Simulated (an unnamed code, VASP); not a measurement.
# Ta (Ta(100) film of 4 layers): VASP beside the unnamed code, part 2 of 3

Aim: how closely do two programs agree when they are given the same cell, functional and k mesh? The cell is taken from a series of runs on this material, whose earlier steps may have relaxed, scaled, displaced or heated it; both programs get it as it stands.

VASP 6.6.1 and the unnamed code.

So far: Starting point; VASP: zone-centre phonons, LDA.

### Step 2. VASP: zone-centre phonons, LDA (continued)

Level of this step: LDA; plane waves and PAW (Ta_pv) (VASP).

From OUTCAR (step 2):

```text
ion  position               nearest neighbor table
   1  0.000  0.000  0.161-   2 2.76   2 2.76   2 2.76   2 2.76   3 3.41
   2  0.500  0.500  0.211-   1 2.76   1 2.76   1 2.76   1 2.76   3 2.78   3 2.78   3 2.78   3 2.78
                             4 3.41
   3  0.000  0.000  0.262-   4 2.76   4 2.76   4 2.76   4 2.76   2 2.78   2 2.78   2 2.78   2 2.78
                             1 3.41
   4  0.500  0.500  0.312-   3 2.76   3 2.76   3 2.76   3 2.76   2 3.41

  LATTYP: Found a simple tetragonal cell.
 ALAT       =     3.0858718258
 C/A-ratio  =    10.9304605013

 Subroutine GETGRP returns: Found 16 space group operations
 (whereof  8 operations were pure point group operations)

The static configuration has the point symmetry C_4v.
 The point group associated with its full space group is D_4h.

 Found     10 irreducible k-points:

   k-points           NKPTS =     10   k-points in BZ     NKDIM =     10   number of bands    NBANDS=     28

   dimension x,y,z NGX =    24 NGY =   24 NGZ =  250
   dimension x,y,z NGXF=    48 NGYF=   48 NGZF=  500

   ENCUT  =  500.0 eV  36.75 Ry    6.06 a.u.   5.63  5.63 61.50*2*pi/ulx,y,z

   NELECT =      44.0000    total number of electrons

 k-points in reciprocal lattice and weights: Automatic mesh
   0.00000000  0.00000000  0.00000000       0.028
   0.16666667  0.00000000  0.00000000       0.111
   0.33333333  0.00000000  0.00000000       0.111
   0.50000000  0.00000000  0.00000000       0.056
   0.16666667  0.16666667  0.00000000       0.111
   0.33333333  0.16666667  0.00000000       0.222
   0.50000000  0.16666667  0.00000000       0.111
   0.33333333  0.33333333  0.00000000       0.111
   0.50000000  0.33333333  0.00000000       0.111
   0.50000000  0.50000000  0.00000000       0.028

 dipolmoment           0.000000      0.000000      0.000001 electrons x Angstroem

 average (electrostatic) potential at core
       1 -45.3737       2 -44.3343       3 -44.3343       4 -45.3737

  Total       -0.2911866     -0.2911866      1.9363463      0.0000000      0.0000000      0.0000000
  in kB       -1.4524792     -1.4524792      9.6587631      0.0000000      0.0000000      0.0000000
  external PRESSURE =       2.2512682 kB  Pullay stress =       0.0000000 kB

  energy-cutoff  :      500.00
  volume of cell :      321.20
      direct lattice vectors                 reciprocal lattice vectors
     3.085871826  0.000000000  0.000000000     0.324057529  0.000000000  0.000000000
     0.000000000  3.085871826  0.000000000     0.000000000  0.324057529  0.000000000
     0.000000000  0.000000000 33.730000104     0.000000000  0.000000000  0.029647198

 POSITION                                       TOTAL-FORCE (eV/Angst)
 -----------------------------------------------------------------------------------
      0.00000      0.00000      5.43052        -0.000000     -0.000000     -0.517945
      1.54294      1.54294      7.12285         0.000000     -0.000000      0.395871
      0.00000      0.00000      8.84215        -0.000000     -0.000000     -0.395871
      1.54294      1.54294     10.53448         0.000000      0.000000      0.517945
 -----------------------------------------------------------------------------------
    total drift:                                0.000000     -0.000000      0.000106

 Eigenvectors and eigenvalues of the dynamical matrix
 ----------------------------------------------------

   1 f  =    6.588334 THz    41.395724 2PiTHz  219.763170 cm-1    27.247148 meV
             X         Y         Z           dx          dy          dz
      0.000000  0.000000  5.430524     0.000000    0.000000    0.280624
      1.542936  1.542936  7.122852     0.000000    0.000000   -0.649038
      0.000000  0.000000  8.842148    -0.000000   -0.000000    0.649038
      1.542936  1.542936 10.534476     0.000000    0.000000   -0.280624

   2 f  =    4.739693 THz    29.780366 2PiTHz  158.099124 cm-1    19.601784 meV
             X         Y         Z           dx          dy          dz
      0.000000  0.000000  5.430524     0.000000    0.000000    0.239574
      1.542936  1.542936  7.122852     0.000000    0.000000   -0.665285
      0.000000  0.000000  8.842148    -0.000000   -0.000000   -0.665285
      1.542936  1.542936 10.534476     0.000000   -0.000000    0.239574

   3 f  =    4.476763 THz    28.128331 2PiTHz  149.328735 cm-1    18.514395 meV
             X         Y         Z           dx          dy          dz
      0.000000  0.000000  5.430524    -0.081703    0.028693   -0.000000
      1.542936  1.542936  7.122852     0.662139   -0.232537    0.000000
      0.000000  0.000000  8.842148    -0.662139    0.232537    0.000000
      1.542936  1.542936 10.534476     0.081703   -0.028693    0.000000

   4 f  =    4.476763 THz    28.128331 2PiTHz  149.328735 cm-1    18.514395 meV
             X         Y         Z           dx          dy          dz
      0.000000  0.000000  5.430524     0.028693    0.081703   -0.000000
      1.542936  1.542936  7.122852    -0.232537   -0.662139   -0.000000
      0.000000  0.000000  8.842148     0.232537    0.662139   -0.000000
      1.542936  1.542936 10.534476    -0.028693   -0.081703    0.000000

   5 f  =    2.640653 THz    16.591711 2PiTHz   88.082698 cm-1    10.920858 meV
             X         Y         Z           dx          dy          dz
      0.000000  0.000000  5.430524     0.000000   -0.000000    0.649038
      1.542936  1.542936  7.122852     0.000000    0.000000    0.280624
      0.000000  0.000000  8.842148    -0.000000   -0.000000   -0.280624
      1.542936  1.542936 10.534476    -0.000000   -0.000000   -0.649038

   6 f  =    1.827391 THz    11.481833 2PiTHz   60.955188 cm-1     7.557477 meV
             X         Y         Z           dx          dy          dz
      0.000000  0.000000  5.430524    -0.265367   -0.422816   -0.000000
      1.542936  1.542936  7.122852     0.266224    0.424183   -0.000000
      0.000000  0.000000  8.842148     0.266224    0.424183    0.000000
      1.542936  1.542936 10.534476    -0.265367   -0.422816    0.000000

   7 f  =    1.827391 THz    11.481833 2PiTHz   60.955188 cm-1     7.557477 meV
             X         Y         Z           dx          dy          dz
      0.000000  0.000000  5.430524    -0.422816    0.265367    0.000000
      1.542936  1.542936  7.122852     0.424183   -0.266224    0.000000
      0.000000  0.000000  8.842148     0.424183   -0.266224   -0.000000
      1.542936  1.542936 10.534476    -0.422816    0.265367    0.000000

   8 f/i=    0.002949 THz     0.018528 2PiTHz    0.098364 cm-1     0.012196 meV
             X         Y         Z           dx          dy          dz
      0.000000  0.000000  5.430524     0.500318    0.022100   -0.000000
      1.542936  1.542936  7.122852     0.498706    0.022029   -0.000000
      0.000000  0.000000  8.842148     0.498706    0.022029   -0.000000
      1.542936  1.542936 10.534476     0.500318    0.022100   -0.000000

   9 f/i=    0.002949 THz     0.018528 2PiTHz    0.098364 cm-1     0.012196 meV
             X         Y         Z           dx          dy          dz
      0.000000  0.000000  5.430524     0.022100   -0.500318   -0.000000
      1.542936  1.542936  7.122852     0.022029   -0.498706   -0.000000
      0.000000  0.000000  8.842148     0.022029   -0.498706    0.000000
      1.542936  1.542936 10.534476     0.022100   -0.500318    0.000000

  10 f/i=    0.689221 THz     4.330504 2PiTHz   22.989944 cm-1     2.850388 meV
             X         Y         Z           dx          dy          dz
      0.000000  0.000000  5.430524    -0.583971   -0.389204   -0.000000
      1.542936  1.542936  7.122852    -0.072058   -0.048025    0.000000
      0.000000  0.000000  8.842148     0.072058    0.048025   -0.000000
      1.542936  1.542936 10.534476     0.583971    0.389204   -0.000000

  11 f/i=    0.689221 THz     4.330504 2PiTHz   22.989944 cm-1     2.850388 meV
             X         Y         Z           dx          dy          dz
      0.000000  0.000000  5.430524    -0.389204    0.583971   -0.000000
      1.542936  1.542936  7.122852    -0.048025    0.072058   -0.000000
      0.000000  0.000000  8.842148     0.048025   -0.072058    0.000000
      1.542936  1.542936 10.534476     0.389204   -0.583971   -0.000000

  12 f/i=    2.229891 THz    14.010818 2PiTHz   74.381157 cm-1     9.222084 meV
             X         Y         Z           dx          dy          dz
      0.000000  0.000000  5.430524     0.000000   -0.000000   -0.665285
      1.542936  1.542936  7.122852     0.000000    0.000000   -0.239574
      0.000000  0.000000  8.842148    -0.000000    0.000000   -0.239574
      1.542936  1.542936 10.534476    -0.000000    0.000000   -0.665285

 ELASTIC MODULI CONTR FROM IONIC RELAXATION (kBar)
 Direction    XX          YY          ZZ          XY          YZ          ZX
 --------------------------------------------------------------------------------
 XX        -245.7425   -245.7425   -207.5915      0.0000      0.0000      0.0000
 YY        -245.7425   -245.7425   -207.5915      0.0000      0.0000      0.0000
 ZZ        -207.5915   -207.5915   -177.2781      0.0000      0.0000      0.0000
 XY           0.0000      0.0000      0.0000      0.0000      0.0000      0.0000
 YZ           0.0000      0.0000      0.0000      0.0000    -45.1176      0.0000
 ZX           0.0000      0.0000      0.0000      0.0000      0.0000    -48.1594
 --------------------------------------------------------------------------------

 vacuum level on the upper side and lower side of the slab         2.411         2.411
```

Energies printed during the response cycles are not total energies of the cell.

### Going back: the dipole correction in a response run

The input of VASP's phonon run of Ta at LDA with Ta_pv combines linear response (IBRION = 8) with the dipole correction (LDIPOL). VASP doesn't warn of that, but in this version the combination can spoil the modes that move atoms along the normal. The modes show it: a free slab can be moved in any direction at no cost, so three of them must be zero, yet only two lie within 10 cm⁻¹ of zero.

The rerun leaves the dipole correction out. Changes to INCAR:

```diff
-LDIPOL = .TRUE.
-IDIPOL = 3
-DIPOL = 0.5 0.5 0.237
-LVHAR = .TRUE.
```

Before and after:

| run | LDIPOL |
| --- | --- |
| first run | on |
| rerun | off |
| finite displacements | on |

The modes in cm⁻¹, with imaginary ones negative and each column sorted, so that a row need not be the same vibration throughout:

| no. | first run | rerun | finite displacements |
| --- | --- | --- | --- |
| 1 | -74.4 | -23.0 | -24.7 |
| 2 | -23.0 | -23.0 | -24.7 |
| 3 | -23.0 | -0.1 | -0.2 |
| 4 | -0.1 | 0.0 | -0.2 |
| 5 | -0.1 | 0.0 | -0.1 |
| 6 | 61.0 | 60.9 | 60.2 |
| 7 | 61.0 | 60.9 | 60.2 |
| 8 | 88.1 | 86.6 | 86.5 |
| 9 | 149.3 | 139.5 | 138.5 |
| 10 | 149.3 | 149.3 | 149.3 |
| 11 | 158.1 | 149.3 | 149.3 |
| 12 | 219.8 | 219.9 | 219.6 |

Finite displacements (IBRION = 6) are an independent check, and do work with the dipole correction. Row by row, the rerun and that check differ by at most 1.7 cm⁻¹. The first run was on 2 MPI ranks of AMD EPYC 9R45 (Zen 5), shared host. The new runs used another build of VASP 6.6.1, on 2 MPI ranks of AMD EPYC (Zen 3) in a virtual machine, shared host.

Row by row, the first run and the rerun differ most at no. 1 (-74.4 against -23.0 cm⁻¹), no. 3 (-23.0 against -0.1 cm⁻¹) and no. 9 (149.3 against 139.5 cm⁻¹). These values supersede the first ones. Other numbers and conclusions that rest on the first run may be off too.

(Continued in part 3 of 3.)

[Lines on the potential files, build, host, timing and source positions are cut from VASP's logs without a mark.]

[Logs are printed without paths, hosts, clocks, repeated set-up lines and the standing remarks that a program may print on its own settings, such as how far it seeks lower states.]

[Hosts, paths, dates, database ids (printed as entryN), source tags and the programs' standing remarks are cut or masked in the printed files.]

[VASP runs that did not converge can be left out without a line of their own.]
